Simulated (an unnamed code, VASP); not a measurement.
# C (Diamond) in two plane-wave programs

Aim: how closely do two programs agree when they are given the same cell, functional and k mesh? The cell is taken from a series of runs on this material, whose earlier steps may have relaxed, scaled, displaced or heated it; both programs get it as it stands.

Method: plane waves, with VASP 6.6.1 beside it; G0W0 gap at PBE0 form with 10 % exact exchange, in the unnamed code.

### 1. The starting structure

Symmetry: Fd-3m, No. 227, cubic system. Conventional cell: a = 3.567 Å, b = 3.567 Å, c = 3.567 Å, α = 90.00°, β = 90.00°, γ = 90.00°. C has 4 C at 1.54 Å nearest.

### 2. The unnamed code: G0W0 gap, PBE0 form with 10 % exact exchange

The unnamed code runs on its PAW soft_1 files.

Quasiparticle shifts depend on high empty states and on the cores, so they are the hardest test of two PAW sets.

input.yaml reads:

```yaml
crystal:
  lattice:
    - [0.0, 1.78337, 1.78337]
    - [1.78337, 0.0, 1.78337]
    - [1.78337, 1.78337, 0.0]
  atoms:
    - { symbol: C, position: [0.0, 0.0, 0.0] }
    - { symbol: C, position: [0.25, 0.25, 0.25] }
kpoints:
  mp_grid: { grid: [10, 10, 10] }
hamiltonian:
  xc: { exchange: pbe, correlation: pbe, exx: { coeff: 0.1 } }
  pseudopotentials: { kind: paw, paw: { folder: soft_1 } }
scf:
  occupations: { method: fixed }
gw:
  n_empty_bands: 47
  ecut_chi: 150.0
  qp_bands: [v2, c2]
  qp_kpoints: band_edges
  screening: { model: contour_deformation }
```

The run is started by

```console
$ dft run input.yaml --threads 3 --pin off --max-ram 92160MiB --backend cuda --events-out ev --progress --plain --runs-dir out --devices 1 --max-vram 13GiB
```

Numbers of over 12 decimals in the logs are rounded to 6 here.

The log of the run:

```text
GPUs: using 1 of 1 available (devices: 1).
Engine: dft, x86_64-unknown-linux-gnu
Pseudopotentials: kind: paw
Pseudopotential: C, paw, valence charge 4, recommended cutoff 420 eV (normal), soft_1/C.paw
Functional definition: unnamed
  parameter a_1 = 0.1
  exchange = (1 - a_1)*pbe_x + a_1*exact_x
  correlation = pbe_c
davidson cushion auto → on  (no smearing: the cushion is to keep the highest requested band from converging to the state above it; pin scf.eigensolver.cushion to override)
device memory: the entry about to start is reckoned to put 0.5 GiB on a device that reports 57.0 GiB free (of which the cap on the GPU budget leaves the run 13.0 GiB)
GPU FFT provider: cuFFT
GPU libraries: cuBLAS 13.8.2, cuFFT 12.4.0, cuSOLVER 12.3.4
Crystal: 2 atoms, lattice volume = 11.344 Å³
Basis set: ecut = 420 eV, 229 PW (Γ)
Bands: 8, of which v1, the nominal top of the filled ones, is band 4 counted from 1 (3 counted from 0)
Symmetry: 48 space group operations
Space group: Fd-3m (ITA 227), of the structure as read, at distance tolerance 2.2e-5 Å
k-points: 47 of 1000
Non-local potential: C, projectors of the file, l = 0: 2, l = 1: 2, l = 2: 1
PAW form: soft (Blöchl's): semilocal exchange-correlation on the pseudo side does not see the compensation charge
PAW frozen core: C, regenerated for the run's functional, and the local potential with it (the file was generated under x = pbe(κ = 0.804, μ = 0.219515), c = pbe(β = 0.066725))
PAW one-centre angular grid: C, 110 points (default); XC on 64 Gauss nodes
Initial density: superposition of atomic densities (chi_scale 0.1, normalization cell)
Initial wavefunctions: pseudopotential atomic-orbital guess
GPU buffer pool allocated for 5832 grid points (all kernels)
GPU transforms: local potential and band sums: pruned to the plane-wave sphere, on 18×18×18
Functional: x = pbe(κ = 0.804, μ = 0.219515), c = pbe(β = 0.066725), warm-up for x = 0.9 pbe(κ = 0.804, μ = 0.219515) + 0.1 exact, c = pbe(β = 0.066725)
SCF iter   1: F=—  HF=-502.166372 eV  |F-HF|=—  |Δ(HF+E_count)|=         —  Δρ=1.39e-1  dr2=1.55e0  ethr=1.00e-1  ⟨swp⟩=3.7  Hψ=1356  notcnv=0
preconditioner: auto → none  [insulator: Δε(μ)=4.847 eV  Ē_g=19.618 eV  n_scr=0 (ndim 8)  ℏωp=31.2 eV  f_vac=0.000]
SCF iter   2: F=—  HF=-501.665458 eV  |F-HF|=—  |Δ(HF+E_count)|=   5.01e-1  Δρ=5.58e-2  dr2=2.19e-1  ethr=1.93e-2  ⟨swp⟩=2.0  Hψ=940  notcnv=0
iter 3 solved again at ethr=1.57e-5 eV; its pass at ethr=2.73e-3 eV (dr2=1.26e-3 eV) is discarded
SCF iter   3: F=-501.614394 eV  HF=-501.613844 eV  |F-HF|=5.50e-4  |Δ(HF+E_count)|=   5.16e-2  Δρ=5.60e-3  dr2=1.15e-3  ethr=1.57e-5  ⟨swp⟩=3.0  Hψ=2119  notcnv=0
SCF 1 stopped early in 3 iterations: F = -501.614394 eV  dr2 = 1.15e-3
  greatest PAW one-centre occupation: 0.647 electrons in one spin orbital (limit 2), on the C atom at site 1 (counted from 0), in its partial waves of l = 0
device memory: the entry about to start is reckoned to put 1.3 GiB on a device that reports 56.4 GiB free (of which the cap on the GPU budget leaves the run 13.0 GiB)
GPU FFT provider: cuFFT
GPU libraries: cuBLAS 13.8.2, cuFFT 12.4.0, cuSOLVER 12.3.4
Initial density: handed on by an earlier stage of this run
Initial wavefunctions: those handed on with the density
GPU buffer pool allocated for 5832 grid points (all kernels)
GPU transforms: local potential and band sums: pruned to the plane-wave sphere, on 18×18×18
Functional: x = 0.9 pbe(κ = 0.804, μ = 0.219515) + 0.1 exact, c = pbe(β = 0.066725)
Exchange kernel: α = 0.1000, full range, Wigner–Seitz truncation, v(0) = 17501.7596 eV·Å³, q-mesh 10×10×10, nearest image of the exchange supercell L = 25.22 Å, pair-density grid 12×12×12, without the augmentation charges, whose exchange is taken in its separable form by FFT convolution over the k-point mesh (sized by the pseudopotential files, 15×15×15 at the most), smooth part of the exact exchange by density-matrix convolution in up to 1.52 GiB of GPU memory as planned if the GPU has room (build and FFT work areas not counted)
Frozen-core exchange: fock
SCF iter   1: F=—  HF=-501.711037 eV  |F-HF|=—  |Δ(HF+E_count)|=         —  Δρ=9.38e-3  dr2=3.42e-3  ethr=1.43e-4  ⟨swp⟩=3.9  Hψ=1422  notcnv=0
preconditioner: auto → none  [insulator: Δε(μ)=4.898 eV  Ē_g=20.980 eV  n_scr=0 (ndim 8)  ℏωp=31.2 eV  f_vac=0.000]
SCF iter   2: F=—  HF=-501.710793 eV  |F-HF|=—  |Δ(HF+E_count)|=   2.43e-4  Δρ=4.41e-3  dr2=9.88e-4  ethr=3.89e-5  ⟨swp⟩=2.0  Hψ=940  notcnv=0
SCF iter   3: F=—  HF=-501.710815 eV  |F-HF|=—  |Δ(HF+E_count)|=   2.17e-5  Δρ=1.06e-4  dr2=5.80e-6  ethr=8.46e-6  ⟨swp⟩=2.1  Hψ=947  notcnv=0
SCF iter   4: F=—  HF=-501.711015 eV  |F-HF|=—  |Δ(HF+E_count)|=   2.00e-4  Δρ=1.15e-4  dr2=4.66e-7  ethr=4.00e-9  ⟨swp⟩=4.0  Hψ=1666  notcnv=0
SCF iter   5: F=-501.711015 eV  HF=-501.711015 eV  |F-HF|=7.17e-10  |Δ(HF+E_count)|=   1.96e-8  Δρ=2.12e-6  dr2=4.88e-9  ethr=4.00e-9  ⟨swp⟩=2.9  Hψ=985  notcnv=0
[...]
Exchange-term sweep: 33 of 47 (spin, k) points
Exchange-term sweep: 36 of 47 (spin, k) points
Exchange-term sweep: 38 of 47 (spin, k) points
Exchange-term sweep: 40 of 47 (spin, k) points
Exchange-term sweep: 43 of 47 (spin, k) points
Exchange-term sweep: 45 of 47 (spin, k) points
Exchange-term sweep: 47 of 47 (spin, k) points
G₀W₀ screening: q 1/47
[... further progress lines ...]
device memory: the entry about to start is reckoned to put 0.2 GiB on a device that reports 52.7 GiB free (of which the cap on the GPU budget leaves the run 13.0 GiB)
NSCF: frozen V_eff on 1 k-points
device memory: the entry about to start is reckoned to put 0.2 GiB on a device that reports 50.6 GiB free (of which the cap on the GPU budget leaves the run 13.0 GiB)
NSCF: frozen V_eff on 1 k-points
hybrid SCF converged: 2 outer / 7 inner (+3 warm-up), last move |dexx| = 1.71e-9 eV, tail = 2.04e-9 eV
Stability not checked: this state was not tested for a lower state beside it, because the functional holds exact exchange (a hybrid, or Hartree-Fock), whose exchange loop this test does not read (fock_operator; see scf.lower_state_search)
Free energy (F): -501.711017 eV
Frozen-core exchange: fock
Harris-Foulkes:  -501.711017 eV  (|F-HF|=3.98e-10)
Internal energy: -501.711017 eV  (E = F + TS)
E sigma→0 (E₀):  -501.711017 eV
Fermi energy:    12.960542 eV
--- Per-component energies (eV) ---
  E_band       = 28.866094
  E_kinetic    = 179.664837
  E_local      = -109.799286  (includes V_loc(G=0)·N_el)
  E_nonlocal   = 45.400006
  E_hartree    = 26.350549
  E_xc         = -86.915358
  E_vxc        = -107.304443  (∫ρ·V_xc dr)
  E_exx        = -8.637616  (= α·E_x^exact, valence–valence)
  E_paw        = -199.799061  (= ΣΔE_a)
  E_vpaw       = -14.520915  (= ΣTr[D̂ρ^β])
  E_aug_tail   = 0.000043  (compensation charges beyond the density's cutoff)
  E_ewald      = -347.961363
  E_core_change = -0.013766  (= ΣΔE_core)
  E_smearing   = -0.000000  (= −TS)
  E_closure    = 0.000000  (closes the sum)
  Σ components = -501.711017   (vs F -501.711017, Δ=0.00e0)
--- Band table (eV; the first three rows and the last of 47) ---
  k-point 0: bands = ["-9.3799", "12.9605", "12.9605", "12.9605", "19.3833", "19.3833"]
  k-point 1: bands = ["-9.0939", "11.2249", "12.4999", "12.4999", "19.9895", "19.9895"]
  k-point 2: bands = ["-8.2411", "7.8776", "11.5848", "11.5848", "21.1640", "21.1640"]
  k-point 46: bands = ["0.3455", "0.3455", "4.5241", "4.5241", "23.2324", "23.2324"]
  guard bands above this table: 2 of the run's 8 bands. The solve was not asked for them (output.publish_guard_bands: true or output.eigenvalues: true publishes all)
--- G₀W₀: contour deformation, 6 samples at zero and on the imaginary axis and 2 off it, 1000 q-points, 47 empty bands' worth ---
  eigenvalues of the whole cell's RPA ε∞ on this k-mesh (on a slab, of 1 + 4πα/V) = 5.1329, 5.1329, 5.1329; static W/v taken at q = 0 is 0.194823
  bands read: the sum over 51 bands ends inside a degenerate multiplet in 3 slots, whose members it reads at an even weight; the widest, k=30: bands 51 to 52 (counted from 1) at 1/2 each
  gw.qp_kpoints: band_edges: 16 of 47 stored k-points solved, in 1 pass; an edge of the gap read off the rows below is read off those points alone
    valence top: of the k-points left out ik 14 came nearest to being solved in a further pass, in band 4 (counted from 1, as in the quasiparticle table): it holds the edge there only if its correction is more favourable than any solved in that band by at least 0.501 eV; those differ by 0.329 eV
    conduction bottom: of the k-points left out ik 23 came nearest to being solved in a further pass, in band 5 (counted from 1, as in the quasiparticle table): it holds the edge there only if its correction is more favourable than any solved in that band by at least 0.606 eV; those differ by 0.489 eV
    ik  band        ε_KS         Σx   Σc(E_QP)       V_xc       Z   E_QP_lin       E_QP  E_QP is
     0     3     12.9605   -20.0987     1.6698   -18.1107  0.8392    12.6420    12.6424  root
     0     4     12.9605   -20.0987     1.6698   -18.1107  0.8392    12.6420    12.6424  root
     0     5     19.3833   -10.2219    -4.8675   -15.8790  0.8393    20.1752    20.1729  root
     0     6     19.3833   -10.2219    -4.8675   -15.8790  0.8393    20.1752    20.1729  root
     1     3     12.4999   -20.0857     1.7699   -17.9867  0.8381    12.1705    12.1709  root
     1     4     12.4999   -20.0857     1.7699   -17.9867  0.8381    12.1705    12.1709  root
     1     5     19.9895   -10.1811    -5.0236   -16.0094  0.8372    20.7967    20.7942  root
     1     6     19.9895   -10.1811    -5.0236   -16.0094  0.8372    20.7967    20.7942  root
     2     3     11.5848   -20.2470     2.0395   -17.8415  0.8355    11.2183    11.2188  root
     2     4     11.5848   -20.2470     2.0395   -17.8415  0.8355    11.2183    11.2188  root
     2     5     21.1640    -9.8729    -5.3793   -16.0913  0.8331    22.0063    22.0031  root
     2     6     21.1640    -9.8729    -5.3793   -16.0913  0.8331    22.0063    22.0031  root
     3     3     10.7547   -20.5069     2.3196   -17.7785  0.8327    10.3454    10.3460  root
     3     4     10.7547   -20.5069     2.3196   -17.7785  0.8327    10.3454    10.3460  root
     3     5     22.0154    -9.3969    -5.6215   -15.8620  0.8315    22.8624    22.8590  root
     3     6     22.0154    -9.3969    -5.6215   -15.8620  0.8315    22.8624    22.8590  root
     4     3     10.2163   -20.7080     2.5076   -17.7623  0.8308     9.7774     9.7781  root
     4     4     10.2163   -20.7080     2.5076   -17.7623  0.8308     9.7774     9.7781  root
     4     5     22.3098    -9.0146    -5.6684   -15.5018  0.8330    23.1319    23.1286  root
     4     6     22.3098    -9.0146    -5.6684   -15.5018  0.8330    23.1319    23.1286  root
     5     3     10.0323   -20.7810     2.5722   -17.7605  0.8301     9.5832     9.5840  root
     5     4     10.0323   -20.7810     2.5722   -17.7605  0.8301     9.5832     9.5840  root
     5     5     22.3461    -8.8795    -5.6606   -15.3452  0.8340    23.1543    23.1511  root
     5     6     22.3461    -8.8795    -5.6606   -15.3452  0.8340    23.1543    23.1511  root
[...]
43     3      5.6739   -21.0542     3.6495   -16.7836  0.8119     5.0502     5.0527  root
    43     4      5.6739   -21.0542     3.6495   -16.7836  0.8119     5.0502     5.0527  root
    43     5     19.9328    -8.8411    -5.0880   -14.3740  0.8464    20.3784    20.3776  root
    43     6     19.9328    -8.8411    -5.0880   -14.3740  0.8464    20.3784    20.3776  root
    46     3      4.5241   -20.8045     3.9013   -16.2557  0.8047     3.8733     3.8765  root
    46     4      4.5241   -20.8045     3.9013   -16.2557  0.8047     3.8733     3.8765  root
    46     5     23.2324    -8.3125    -5.7841   -14.6928  0.8332    23.8307    23.8287  root
    46     6     23.2324    -8.3125    -5.7841   -14.6928  0.8332    23.8307    23.8287  root
```

It took 67 s on 1 × NVIDIA H100 80GB HBM3 (shared by up to 6 runs) with 3 threads of AMD EPYC 7R13 (Zen 3), shared host; peak memory 1.2 GiB.

### Correction: the share of exact exchange, and the frequency grid

This part doesn't show the input or log of the run discussed here.

The two programs did not start from the same functional. The comparison was meant to have 10 % exact exchange, as the headings say and as the unnamed code was given, but the INCAR of VASP's G0W0 run has AEXX = 0.25. That is a valid input, so VASP had no reason to object, and the first comparison says nothing about the programs. The ground state, the empty bands and the GW step all have to be run again with the right share.

The frequency grid is coarse too. With NOMEGA = 64 and the range left to VASP, the grid reaches 353 eV, and near 10 eV its points lie 0.83 eV apart. A coarse grid also brings a wide broadening, because the default CSHIFT goes as OMEGAMAX/NOMEGA, and that shifts the quasiparticle levels.

The rerun takes more frequencies, sets the end of the grid's dense part (OMEGAMAX), and fixes CSHIFT so that grid and broadening can be tested one at a time. After a fresh ground state and empty bands, the GW step runs with these changes:

```diff
-AEXX = 0.25
+AEXX = 0.1
-NOMEGA = 64
+NOMEGA = 384
+MAXMEM = 1400
+OMEGAMAX = 30
+CSHIFT = 0.2
```

MAXMEM only caps each rank's memory. One finer run alone wouldn't show convergence, so it is part of a series:

| run | NOMEGA | OMEGAMAX (eV) | CSHIFT (eV) | spacing near 10 eV (eV) | gap (eV) |
| --- | --- | --- | --- | --- | --- |
| first run | 64 | default | default | 0.83 | 5.934 |
| with AEXX mended | 64 | default | default | 0.86 | 5.605 |
| test | 192 | 30 | 0.4 | 0.31 | 5.603 |
| test | 192 | 30 | 0.2 | 0.31 | 5.598 |
| rerun | 384 | 30 | 0.2 | 0.15 | 5.598 |

Doubling the grid from 192 to 384 points moves the gap by under 1 meV. Halving the broadening from 0.4 to 0.2 eV moves it by 5 meV. The rerun is thus converged in the frequency integration to about 0.02 eV. The first run was on 8 MPI ranks of Intel Xeon Platinum 8488C (Sapphire Rapids), shared host. The new runs used another build of VASP 6.6.1, on 14 MPI ranks of AMD EPYC (Zen 4) in a virtual machine, shared host.

The quasiparticle gap on this mesh is 5.60 eV, not 5.93 eV: the first set-up put it 0.34 eV (6 %) too high. Convergence in the bands, the response cutoff and the k mesh is a separate matter, which this test doesn't settle.

(Continued in part 2 of 2.)

[Lines on the potential files, build, host, timing and source positions are cut from VASP's logs without a mark.]

[Logs are printed without paths, hosts, clocks, repeated set-up lines and the standing remarks that a program may print on its own settings, such as how far it seeks lower states.]

[Hosts, paths, dates, database ids (printed as entryN), source tags and the programs' standing remarks are cut or masked in the printed files.]
